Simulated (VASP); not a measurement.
Runs of VASP 6.6.1 on Si4C. The structure is that of space group P6_3/mmc (No. 194), or close to it. The cells are those of the table. 

```csv
task,cell,k mesh,cutoff (eV),k mesh for the DOS,occupations for the DOS,gap on the mesh (eV),pressure (GPa),relaxed volume (Å³/atom),largest force (eV/Å)
relaxation of cell and atoms,"relaxed from a = 2.790, b = 2.790, c = 21.842 Å, angles 90.0, 90.0, 120.0°, 10 atoms",6 × 6 × 1,600,-,-,none,0.1,12.59,0.02
single point,"a = 2.850, b = 2.850, c = 17.980 Å, angles 90.0, 90.0, 120.0°, 10 atoms",18 × 18 × 2,520,-,-,none,0.0,-,0.03
relaxation of cell and atoms,"relaxed from a = 2.857, b = 2.857, c = 17.919 Å, angles 90.0, 90.0, 120.0°, 10 atoms",18 × 18 × 2,600,-,-,-,0.1,12.65,-
single point,"a = 2.857, b = 2.857, c = 17.919 Å, angles 90.0, 90.0, 120.0°, 10 atoms",12 × 12 × 4,520,-,-,none,0.0,-,0.02
relaxation of cell and atoms,"relaxed from a = 2.931, b = 2.931, c = 16.926 Å, angles 90.0, 90.0, 120.0°, 10 atoms",12 × 12 × 4,600,-,-,-,0.1,12.65,0.01
single point,"a = 2.790, b = 2.790, c = 21.842 Å, angles 90.0, 90.0, 120.0°, 10 atoms",6 × 6 × 1,520,-,-,none,-10.2,-,(a)
single point,"a = 2.931, b = 2.931, c = 16.926 Å, angles 90.0, 90.0, 120.0°, 10 atoms",6 × 6 × 1,520,-,-,none,0.1,-,0.03
```

Alike in all rows: level PBE; potentials or basis VASP PAW PBE potentials, release 64 (Si, C); no spin polarisation; smearing gaussian 0.1 eV.

Fill in the values left out.

(a) 1.51.

Caveats: some runs use coarse meshes; the bands computed are all filled at some k points, so no gap is given (some runs); forces of over 1 eV/Å act on the atoms, so gaps and moduli don't describe the material at rest (some runs).

A gap of «none» marks levels without a gap at the run's occupations.

Wall time of the runs with 10 atoms in the input: PBE single point (4 runs), 24 s to 3.2 min each; PBE cell relaxation (3 runs), 6.5 to 83 min each. They ran on one MPI rank of AMD EPYC 9R45 (Zen 5) or Intel Xeon Platinum 8488C (Sapphire Rapids). Launch command: `mpirun -np 1 vasp_std > vasp.out`. Each time covers all that its run computed. The hosts were shared with other jobs, which can slow a run.

A closer look at the VASP input:

The output of one of the VASP runs behind these results (Si4C, PBE, 18×18×2 mesh) holds a warning:

```
Your highest band is occupied at some k-points! Unless you are
performing a calculation for an insulator or semiconductor, without
unoccupied bands, you have included TOO FEW BANDS!! Please increase
the parameter NBANDS in file INCAR to ensure that the highest band
is unoccupied at all k-points. It is always recommended to include
a few unoccupied bands to accelerate the convergence of
molecular-dynamics runs (even for insulators or semiconductors),
since the presence of unoccupied bands improves wavefunction
prediction and helps to suppress 'band-crossings'.
```

With 26 bands the highest one wasn't always empty. A run without an empty band can't tell whether further states should be occupied, and if they should, its results are off.

So the calculation was run again with this line in the INCAR, all else as before:

```
NBANDS = 37
```

The warning no longer appears.

|  | first run | second run |
| --- | --- | --- |
| relaxed volume per atom (Å³) | 12.65 | 12.65 |
| relaxed length of the first cell vector (Å) | 2.850 | 2.850 |

Here the values hardly move, which could only be known by checking.

Both runs used VASP 6.6.1, the later one in a build with local bug fixes. The second took 11 min on one core of an Intel Xeon 6975P-C, on a shared host.
